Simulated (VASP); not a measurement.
## A VASP study of LaPr (RPBE + D3): structure first, properties next

Wanted: the relaxed cell of LaPr and its properties. The steps: rough relaxation of the start cell, relaxing cell and atoms (RPBE + D3), second relaxation, density, ELF and potential (RPBE + D3), band structure (RPBE + D3), total and projected DOS (RPBE + D3) and zone-centre phonons (RPBE + D3). The cell is invented: it takes the structure of a Materials Project entry for YSc (space group 187 there), with all of its atoms replaced by other elements, volume scaled by an estimate. It may not be a known or stable phase.

Method: RPBE with D3, spin-polarised from a ferromagnetic start (one magnetic atom a cell); plane waves and PAW (Pr, La), in the first sound run; inputs show where later runs differ, in VASP 6.6.1.

The structure was built from a prototype and need not be the compound's stable phase.

## 1. The starting structure

Before any relaxation, the start is as follows. The structure is hexagonal, space group P-6m2 (No. 187). Conventional cell: a = 3.874 Å, b = 3.874 Å, c = 5.947 Å, α = 90.00°, β = 90.00°, γ = 120.00°. Pr has 6 La at 3.72 Å and 6 Pr at 3.87 Å nearest. La has 6 Pr at 3.72 Å and 6 La at 3.87 Å nearest. It derives from YSc. It takes the structure of a Materials Project entry for YSc (space group 187 there), with all of its atoms replaced by other elements, volume scaled by an estimate. Farther neighbours are not listed.

Coordinates:

```cif
data_structure
_symmetry_space_group_name_H-M 'P 1'
_symmetry_Int_Tables_number 1
_cell_length_a 3.8740
_cell_length_b 3.8740
_cell_length_c 5.9473
_cell_angle_alpha 90.000
_cell_angle_beta 90.000
_cell_angle_gamma 120.000
_cell_volume 77.30
loop_
_atom_site_label
_atom_site_type_symbol
_atom_site_fract_x
_atom_site_fract_y
_atom_site_fract_z
_atom_site_occupancy
Pr1 Pr 0.00000 0.00000 0.00000 1
La2 La 0.33333 0.66667 0.50000 1
```

## 2. Rough relaxation of the start cell

The start is only an estimate, so a cheap relaxation brings it near a minimum before any careful run. RPBE by itself binds more weakly than PBE and expands cells. A dispersion term adds the long-range attraction that semilocal functionals lack. D3 makes the C6 coefficients depend on coordination; zero damping switches the term off at short range.

INCAR reads:

```
SYSTEM = LaPr
PREC = Normal
ENCUT = 440
EDIFF = 1E-05
NELM = 60
ISMEAR = 1
SIGMA = 0.2
LREAL = .FALSE.
ALGO = Fast
GGA = RP
IVDW = 11
NBANDS = 19
ISPIN = 2
MAGMOM = 2 0
LMAXMIX = 6
LORBIT = 11
LWAVE = .FALSE.
LCHARG = .FALSE.
IBRION = 2
NSW = 40
ISIF = 3
EDIFFG = -0.04
```

POSCAR reads:

```
LaPr
1.0
    3.8739820000      0.0000000000      0.0000000000
   -1.9369910000      3.3549670000      0.0000000000
    0.0000000000      0.0000000000      5.9472900000
Pr La
1 1
Direct
    0.0000000000      0.0000000000      0.0000000000
    0.3333333300      0.6666666700      0.5000000000
```

KPOINTS reads:

```
Automatic mesh
0
Gamma
5 5 3
0 0 0
```

The projector-augmented-wave data sets are Pr and La (PBE family, release 64).

Run with:

```console
> mpirun -np 1 vasp_std
```

Log:

```text
[banner, memory and clock lines left out]
running    1 mpi-ranks, on    1 nodes
 distrk:  each k-point on    1 cores,    1 groups
 distr:  one band on    1 cores,    1 groups

 POSCAR found type information on POSCAR PrLa
 POSCAR found :  2 types and       2 ions
|                                                                             |
|               ----> ADVICE to this user running VASP <----                  |
|                                                                             |
|     You enforced a specific xc type in the INCAR file but a different       |
|     [... a line on the potential file left out ...]
|     I HOPE YOU KNOW WHAT YOU ARE DOING!                                     |
|                                                                             |

 LDA part: xc-table for (Slater+PW92), standard interpolation
 POSCAR, INCAR and KPOINTS ok, starting setup
 FFT: planning ... GRIDC
 FFT: planning ... GRID_SOFT
 FFT: planning ... GRID
 WAVECAR not read
 entering main loop
       N       E                     dE             d eps       ncg     rms          rms(c)
DAV:   1     0.261227801430E+03    0.26123E+03   -0.78165E+03   768   0.181E+03
DAV:   2     0.323711116348E+02   -0.22886E+03   -0.22444E+03  1176   0.365E+02
DAV:   3    -0.756099787864E+01   -0.39932E+02   -0.38929E+02  1345   0.192E+02
DAV:   4    -0.123215094856E+02   -0.47605E+01   -0.46413E+01  1478   0.516E+01
DAV:   5    -0.128325875666E+02   -0.51108E+00   -0.49791E+00  1208   0.139E+01    0.281E+01
RMM:   6     0.574225262364E+00    0.13407E+02   -0.94649E+00  1030   0.171E+02    0.714E+01
RMM:   7    -0.358735286420E+01   -0.41616E+01   -0.29202E+01  1093   0.479E+01    0.563E+01
RMM:   8    -0.577362468103E+01   -0.21863E+01   -0.20212E+01  1149   0.243E+01    0.656E+01
RMM:   9    -0.117629025783E+02   -0.59893E+01   -0.30582E+01  1115   0.327E+01    0.903E+01
RMM:  10    -0.164619278055E+02   -0.46990E+01   -0.22554E+01  1120   0.256E+01    0.103E+02
RMM:  11    -0.195777676989E+02   -0.31158E+01   -0.10828E+01  1118   0.212E+01    0.118E+02
RMM:  12    -0.287177681574E+02   -0.91400E+01   -0.16946E+01  1101   0.271E+01    0.161E+02
RMM:  13    -0.337787149798E+02   -0.50609E+01   -0.92785E+00  1186   0.244E+01    0.180E+02
RMM:  14    -0.115117962173E+02    0.22267E+02   -0.84807E+00  1134   0.392E+01    0.584E+01
RMM:  15    -0.124361485153E+02   -0.92435E+00   -0.28633E+01  1221   0.738E+01    0.729E+01
RMM:  16    -0.118778179039E+02    0.55833E+00   -0.59908E+00  1284   0.199E+01    0.744E+01
RMM:  17    -0.125964267969E+02   -0.71861E+00   -0.59378E+00  1313   0.160E+01    0.820E+01
RMM:  18    -0.110149207222E+02    0.15815E+01   -0.33797E+00  1326   0.145E+01    0.783E+01
RMM:  19    -0.972279444390E+01    0.12921E+01   -0.14343E+00  1355   0.117E+01    0.748E+01
RMM:  20    -0.596721439228E+01    0.37556E+01    0.48483E+00  1382   0.198E+01    0.494E+01
RMM:  21    -0.617330936156E+01   -0.20609E+00   -0.93261E-01  1213   0.152E+01    0.176E+01
RMM:  22    -0.703789600448E+01   -0.86459E+00   -0.11634E+00  1134   0.104E+01    0.651E+00
RMM:  23    -0.647908661101E+01    0.55881E+00   -0.10024E+00  1137   0.679E+00    0.589E+00
RMM:  24    -0.641497659366E+01    0.64110E-01   -0.37484E+00  1186   0.100E+01    0.200E+01
RMM:  25    -0.635455003093E+01    0.60427E-01    0.99952E-01  1139   0.713E+00    0.108E+01
RMM:  26    -0.639893456498E+01   -0.44385E-01   -0.26021E-01  1129   0.589E+00    0.815E+00
RMM:  27    -0.634578436890E+01    0.53150E-01    0.49534E-01  1146   0.750E+00    0.645E+00
RMM:  28    -0.630224464979E+01    0.43540E-01   -0.12875E-01  1142   0.651E+00    0.104E+01
RMM:  29    -0.621328155567E+01    0.88963E-01    0.17470E-01  1138   0.546E+00    0.489E+00
RMM:  30    -0.621780162871E+01   -0.45201E-02   -0.25054E-01  1142   0.399E+00    0.545E+00
[...]
RMM:  49    -0.632026291745E+01   -0.34834E-02   -0.52291E-02  1027   0.158E+00    0.120E+00
RMM:  50    -0.632350242932E+01   -0.32395E-02   -0.48797E-02   911   0.155E+00    0.109E+00
RMM:  51    -0.632541197116E+01   -0.19095E-02   -0.51710E-02  1031   0.159E+00    0.916E-01
RMM:  52    -0.632706756058E+01   -0.16556E-02   -0.47875E-02  1012   0.157E+00    0.933E-01
RMM:  53    -0.632936845754E+01   -0.23009E-02   -0.45845E-02   989   0.152E+00    0.952E-01
RMM:  54    -0.633149933629E+01   -0.21309E-02   -0.43803E-02  1048   0.149E+00    0.103E+00
RMM:  55    -0.633265981664E+01   -0.11605E-02   -0.38722E-02  1130   0.147E+00    0.110E+00
RMM:  56    -0.633433733511E+01   -0.16775E-02   -0.31269E-02  1013   0.140E+00    0.116E+00
RMM:  57    -0.633673239002E+01   -0.23951E-02   -0.39755E-02   838   0.133E+00    0.119E+00
RMM:  58    -0.633780065509E+01   -0.10683E-02   -0.29264E-02   840   0.132E+00    0.123E+00
RMM:  59    -0.633945737675E+01   -0.16567E-02   -0.40282E-02  1026   0.137E+00    0.124E+00
RMM:  60    -0.634058274669E+01   -0.11254E-02   -0.26062E-02   971   0.133E+00
|                                                                             |
|           W    W    AA    RRRRR   N    N  II  N    N   GGGG   !!!           |
|           W    W   A  A   R    R  NN   N  II  NN   N  G    G  !!!           |
|           W    W  A    A  R    R  N N  N  II  N N  N  G       !!!           |
|           W WW W  AAAAAA  RRRRR   N  N N  II  N  N N  G  GGG   !            |
|           WW  WW  A    A  R   R   N   NN  II  N   NN  G    G                |
|           W    W  A    A  R    R  N    N  II  N    N   GGGG   !!!           |
|                                                                             |
|     The electronic self-consistency was not achieved in the given           |
|     number of steps (NELM). The forces and other quantities evaluated       |
|     might not be reliable so examine the results carefully. If you find     |
|     spurious results, we suggest increasing NELM, if you were close to      |
|     convergence or switching to a different ALGO or adjusting the           |
|     density mixing parameters otherwise.                                    |
|                                                                             |

   1 F= -.70835830E+01 E0= -.70825021E+01  d E =-.708358E+01  mag=     1.5198
 curvature:   0.00 expect dE= 0.000E+00 dE for cont linesearch  0.000E+00
 trial: gam= 0.00000 g(F)=  0.119E-42 g(S)=  0.433E+00 ort = 0.000E+00 (trialstep = 0.100E+01)
 search vector abs. value=  0.433E+00
 bond charge predicted
       N       E                     dE             d eps       ncg     rms          rms(c)
DAV:   1    -0.140171106486E+02   -0.76777E+01   -0.17086E+02  1181   0.123E+02    0.265E+01
RMM:   2    -0.239078614742E+02   -0.98908E+01   -0.43536E+01  1003   0.184E+02    0.690E+01
RMM:   3    -0.890192909274E+01    0.15006E+02   -0.20951E+01   960   0.713E+01    0.195E+01
RMM:   4    -0.827490809945E+01    0.62702E+00   -0.70009E+00  1096   0.363E+01    0.160E+01
RMM:   5    -0.863680135839E+01   -0.36189E+00   -0.38435E+00  1166   0.142E+01    0.188E+01
RMM:   6    -0.936051963649E+01   -0.72372E+00   -0.29664E+00  1169   0.120E+01    0.310E+01
RMM:   7    -0.104772328341E+02   -0.11167E+01   -0.26536E+00  1174   0.122E+01    0.206E+01
RMM:   8    -0.894698545198E+01    0.15302E+01   -0.26235E+00  1156   0.200E+01    0.126E+01
RMM:   9    -0.923202021686E+01   -0.28503E+00   -0.10577E+00  1203   0.763E+00    0.929E+00
RMM:  10    -0.899446752513E+01    0.23755E+00   -0.60537E-01  1228   0.615E+00    0.802E+00
RMM:  11    -0.895427521676E+01    0.40192E-01   -0.41253E-01  1238   0.393E+00    0.674E+00
RMM:  12    -0.899572282967E+01   -0.41448E-01   -0.30941E-01  1243   0.298E+00    0.550E+00
RMM:  13    -0.908232519282E+01   -0.86602E-01   -0.30812E-01  1222   0.439E+00    0.269E+00
RMM:  14    -0.910609197601E+01   -0.23767E-01   -0.23393E-01  1234   0.272E+00    0.291E+00
RMM:  15    -0.912209390217E+01   -0.16002E-01   -0.18102E-01  1233   0.235E+00    0.560E+00
RMM:  16    -0.912742517439E+01   -0.53313E-02   -0.14626E-01  1216   0.308E+00    0.252E+00
RMM:  17    -0.914980718623E+01   -0.22382E-01   -0.12806E-01  1234   0.171E+00    0.129E+00
RMM:  18    -0.916044769376E+01   -0.10641E-01   -0.10096E-01  1210   0.115E+00    0.138E+00
RMM:  19    -0.917186301644E+01   -0.11415E-01   -0.66331E-02  1205   0.136E+00    0.159E+00
RMM:  20    -0.918206044688E+01   -0.10197E-01   -0.66047E-02  1166   0.100E+00    0.122E+00
RMM:  21    -0.918843699073E+01   -0.63765E-02   -0.61265E-02  1207   0.113E+00    0.392E-01
RMM:  22    -0.919345079855E+01   -0.50138E-02   -0.45639E-02   969   0.696E-01    0.318E-01
RMM:  23    -0.919766598187E+01   -0.42152E-02   -0.38277E-02   931   0.643E-01    0.257E-01
RMM:  24    -0.920058843373E+01   -0.29225E-02   -0.35224E-02   867   0.600E-01    0.295E-01
RMM:  25    -0.920420860203E+01   -0.36202E-02   -0.29607E-02   868   0.599E-01    0.274E-01
RMM:  26    -0.920962852356E+01   -0.54199E-02   -0.41704E-02   855   0.563E-01    0.361E-01
RMM:  27    -0.921308167959E+01   -0.34532E-02   -0.31723E-02   857   0.620E-01    0.433E-01
RMM:  28    -0.921947434272E+01   -0.63927E-02   -0.55784E-02   881   0.615E-01    0.586E-01
RMM:  29    -0.922179733394E+01   -0.23230E-02   -0.23394E-02   882   0.646E-01    0.554E-01
RMM:  30    -0.922615306273E+01   -0.43557E-02   -0.44372E-02   877   0.575E-01    0.596E-01
[...]
RMM:  49    -0.925317523260E+01   -0.63811E-03   -0.71294E-03   798   0.407E-01    0.106E+00
RMM:  50    -0.925407062861E+01   -0.89540E-03   -0.89541E-03   783   0.384E-01    0.108E+00
RMM:  51    -0.925471833761E+01   -0.64771E-03   -0.65907E-03   765   0.370E-01    0.109E+00
RMM:  52    -0.925543185869E+01   -0.71352E-03   -0.75883E-03   752   0.375E-01    0.110E+00
RMM:  53    -0.925605097727E+01   -0.61912E-03   -0.63466E-03   770   0.377E-01    0.112E+00
RMM:  54    -0.925675909687E+01   -0.70812E-03   -0.71180E-03   784   0.354E-01    0.114E+00
RMM:  55    -0.925737212356E+01   -0.61303E-03   -0.58734E-03   741   0.325E-01    0.116E+00
RMM:  56    -0.925798543929E+01   -0.61332E-03   -0.63307E-03   754   0.320E-01    0.118E+00
RMM:  57    -0.925845560427E+01   -0.47016E-03   -0.51911E-03   748   0.314E-01    0.118E+00
RMM:  58    -0.925909456275E+01   -0.63896E-03   -0.58645E-03   745   0.312E-01    0.123E+00
RMM:  59    -0.925953371391E+01   -0.43915E-03   -0.46398E-03   750   0.313E-01    0.125E+00
RMM:  60    -0.926006057801E+01   -0.52686E-03   -0.54529E-03   737   0.302E-01
|                                                                             |
|           W    W    AA    RRRRR   N    N  II  N    N   GGGG   !!!           |
|           W    W   A  A   R    R  NN   N  II  NN   N  G    G  !!!           |
|           W    W  A    A  R    R  N N  N  II  N N  N  G       !!!           |
|           W WW W  AAAAAA  RRRRR   N  N N  II  N  N N  G  GGG   !            |
|           WW  WW  A    A  R   R   N   NN  II  N   NN  G    G                |
|           W    W  A    A  R    R  N    N  II  N    N   GGGG   !!!           |
|                                                                             |
|     The electronic self-consistency was not achieved in the given           |
|     number of steps (NELM). The forces and other quantities evaluated       |
|     might not be reliable so examine the results carefully. If you find     |
|     spurious results, we suggest increasing NELM, if you were close to      |
|     convergence or switching to a different ALGO or adjusting the           |
|     density mixing parameters otherwise.                                    |
|                                                                             |

   2 F= -.10171897E+02 E0= -.10153103E+02  d E =-.308831E+01  mag=     2.6601
[...]
|     The electronic self-consistency was not achieved in the given           |
[...]
|     Your highest band is occupied at some k-points! Unless you are          |
[... from here on, the cycles between the ionic steps are left out ...]
   3 F= -.83320011E+01 E0= -.83240521E+01  d E =-.124842E+01  mag=     4.0167
[...]
|     The electronic self-consistency was not achieved in the given           |
   4 F= -.10926938E+02 E0= -.10931909E+02  d E =-.384335E+01  mag=     1.8071
   5 F= -.75197476E+01 E0= -.75228876E+01  d E =-.436165E+00  mag=     3.0168
   6 F= -.10082726E+02 E0= -.10068298E+02  d E =-.299914E+01  mag=     3.5461
   7 F= -.10200052E+02 E0= -.10184983E+02  d E =-.311647E+01  mag=     3.4281
   8 F= -.10202872E+02 E0= -.10187753E+02  d E =-.311929E+01  mag=     3.3977
   9 F= -.10211369E+02 E0= -.10197286E+02  d E =-.849715E-02  mag=     3.4860
  10 F= -.10228058E+02 E0= -.10214755E+02  d E =-.251857E-01  mag=     3.5727
  11 F= -.10230123E+02 E0= -.10216988E+02  d E =-.272505E-01  mag=     3.5587
  12 F= -.10230174E+02 E0= -.10216745E+02  d E =-.273020E-01  mag=     3.5474
  13 F= -.10232018E+02 E0= -.10218952E+02  d E =-.184347E-02  mag=     3.5368
[...]
WARNING in EDDRMM: call to ZHEGV failed, returncode =   6  3     15
  14 F= -.10230657E+02 E0= -.10216622E+02  d E =-.483356E-03  mag=     3.4861
  15 F= -.10231776E+02 E0= -.10218403E+02  d E =-.160153E-02  mag=     3.5332
  16 F= -.10231988E+02 E0= -.10218548E+02  d E =-.181419E-02  mag=     3.5252
  17 F= -.10232175E+02 E0= -.10218727E+02  d E =-.200076E-02  mag=     3.5223
  18 F= -.10232256E+02 E0= -.10218715E+02  d E =-.208149E-02  mag=     3.5065
  19 F= -.10232339E+02 E0= -.10218662E+02  d E =-.216534E-02  mag=     3.4989
 curvature:  -0.01 expect dE=-0.539E-04 dE for cont linesearch -0.375E-04
 ZBRENT: interpolating
 opt :   1.3753  next Energy=   -10.232285 (dE=-0.211E-02)
 bond charge predicted
       N       E                     dE             d eps       ncg     rms          rms(c)
DAV:   1    -0.938966303690E+01   -0.28838E-03   -0.48053E-03  1436   0.103E+00    0.689E-01
RMM:   2    -0.943598634456E+01   -0.46323E-01   -0.35317E-02  1077   0.290E+00    0.441E+00
RMM:   3    -0.938728539167E+01    0.48701E-01   -0.16895E-02  1003   0.225E+00    0.363E-01
RMM:   4    -0.938856267764E+01   -0.12773E-02   -0.12979E-03   985   0.397E-01    0.151E-01
RMM:   5    -0.938872077414E+01   -0.15810E-03   -0.38816E-04   944   0.206E-01    0.385E-02
RMM:   6    -0.938878310850E+01   -0.62334E-04   -0.13739E-04   816   0.117E-01    0.348E-02
RMM:   7    -0.938880090005E+01   -0.17792E-04   -0.74127E-05   687   0.110E-01    0.337E-02
RMM:   8    -0.938880835227E+01   -0.74522E-05   -0.45043E-05   640   0.106E-01
  20 F= -.10232431E+02 E0= -.10218872E+02  d E =-.225684E-02  mag=     3.5063
 curvature:  -0.01 expect dE=-0.122E-05 dE for cont linesearch -0.260E-06
 trial: gam= 0.00000 g(F)=  0.837E-44 g(S)=  0.142E-03 ort =-0.259E-03 (trialstep = 0.151E+01)
 search vector abs. value=  0.142E-03
 reached required accuracy - stopping structural energy minimisation
```

Elapsed: 5.7 min, on 1 MPI rank of Intel Xeon 6975P-C (Granite Rapids), shared host; peak memory 0.18 GiB.

Lines that name or quote the potential files are left out of all logs, and their timing lines are given in words.

## A check: too few bands and LASPH was left off

The log of the cell relaxation in step 2 has this warning:

```text
 -----------------------------------------------------------------------------
|                                                                             |
|               ----> ADVICE to this user running VASP <----                  |
|                                                                             |
|     Your highest band is occupied at some k-points! Unless you are          |
|     performing a calculation for an insulator or semiconductor, without     |
|     unoccupied bands, you have included TOO FEW BANDS!! Please increase     |
|     the parameter NBANDS in file INCAR to ensure that the highest band      |
|     is unoccupied at all k-points. It is always recommended to include      |
|     a few unoccupied bands to accelerate the convergence of                 |
|     molecular-dynamics runs (even for insulators or semiconductors),        |
|     since the presence of unoccupied bands improves wavefunction            |
|     prediction and helps to suppress 'band-crossings'.                      |
|                                                                             |
 -----------------------------------------------------------------------------
```

With 19 bands, the top one's occupation isn't zero at some k points. With no empty band above it, the run can't tell whether further states should be occupied. If they should, the Fermi level and all that follows from it are off.

The input of the same run doesn't set LASPH, which is off by default. Inside the PAW spheres, exchange and correlation then miss part of what the density's non-spherical shape contributes. That usually matters most for d and f shells, such as those of Pr and La, and VASP doesn't warn of it.

The rerun has more bands and turns LASPH on. Changes to INCAR:

```diff
-NBANDS = 19
+NBANDS = 40
+KPAR = 2
+LASPH = .TRUE.
```

KPAR shares the k points among the ranks. Started by `mpirun -np 2 vasp_std`, it ends with:

```text
RMM:   7    -0.956842354169E+01    0.10383E-03   -0.50716E-05  1565   0.749E-02    0.141E-01
RMM:   8    -0.956838700574E+01    0.36536E-04   -0.63018E-05  1620   0.707E-02    0.367E-02
RMM:   9    -0.956839666284E+01   -0.96571E-05   -0.25508E-05  1492   0.376E-02
  12 F= -.10399702E+02 E0= -.10396664E+02  d E =-.506720E-03  mag=     2.4957
 curvature:  -2.26 expect dE=-0.683E-03 dE for cont linesearch -0.129E-04
 trial: gam= 1.04495 g(F)=  0.597E-43 g(S)=  0.303E-03 ort =-0.431E-04 (trialstep = 0.792E+00)
 search vector abs. value=  0.568E-03
 reached required accuracy - stopping structural energy minimisation
```

The runs of the test:

| run | bands | LASPH | volume (Å³/atom) | lattice constant a (Å) | lattice constant c (Å) | largest atomic moment (μB) | wall time |
| --- | --- | --- | --- | --- | --- | --- | --- |
| first run | 19 | off | 34.297 | 3.650 | 5.945 | 2.341 | 5.7 min |
| the same again | 19 | off | 34.544 | 3.676 | 5.903 | 2.253 | 4.6 min |
| test | 32 | on | 34.633 | 3.712 | 5.805 | 2.182 | 5 min |
| rerun | 40 | on | 34.748 | 3.707 | 5.840 | 2.133 | 4.9 min |

The warning on the bands is gone from the rerun's log. The first run was on 1 MPI rank of Intel Xeon 6975P-C (Granite Rapids), shared host. The new runs used another build of VASP 6.6.1, on 2 MPI ranks of AMD EPYC (Zen 4) in a virtual machine, shared host.

The volume goes from 34.297 to 34.748 Å³/atom (+1.3 %), the lattice constant a goes from 3.650 to 3.707 Å (+1.6 %) and the lattice constant c goes from 5.945 to 5.840 Å (-1.8 %). The rerun also ends with another magnetic moment than the first run. An open f shell has many self-consistent states close together, and a small change of settings can tip a run from one into another. So part of these changes can be a change of state, and no run here is shown to hold the lowest.

The new values don't simply replace the first ones. The rerun ends 13 meV a cell below the test before it, so the two hold different electronic states, and their series shows no convergence.

(Continued in part 2 of 7.)

[Lines on the potential files, build, host, timing and source positions are cut from VASP's logs without a mark.]

[Logs are printed without paths, hosts, clocks, repeated set-up lines and the standing remarks that a program may print on its own settings, such as how far it seeks lower states.]

[Hosts, paths, dates, database ids (printed as entryN), source tags and the programs' standing remarks are cut or masked in the printed files.]

[In band tables of VASP the shares of atoms and orbitals are scaled to a sum of 1 inside the atoms' spheres.]
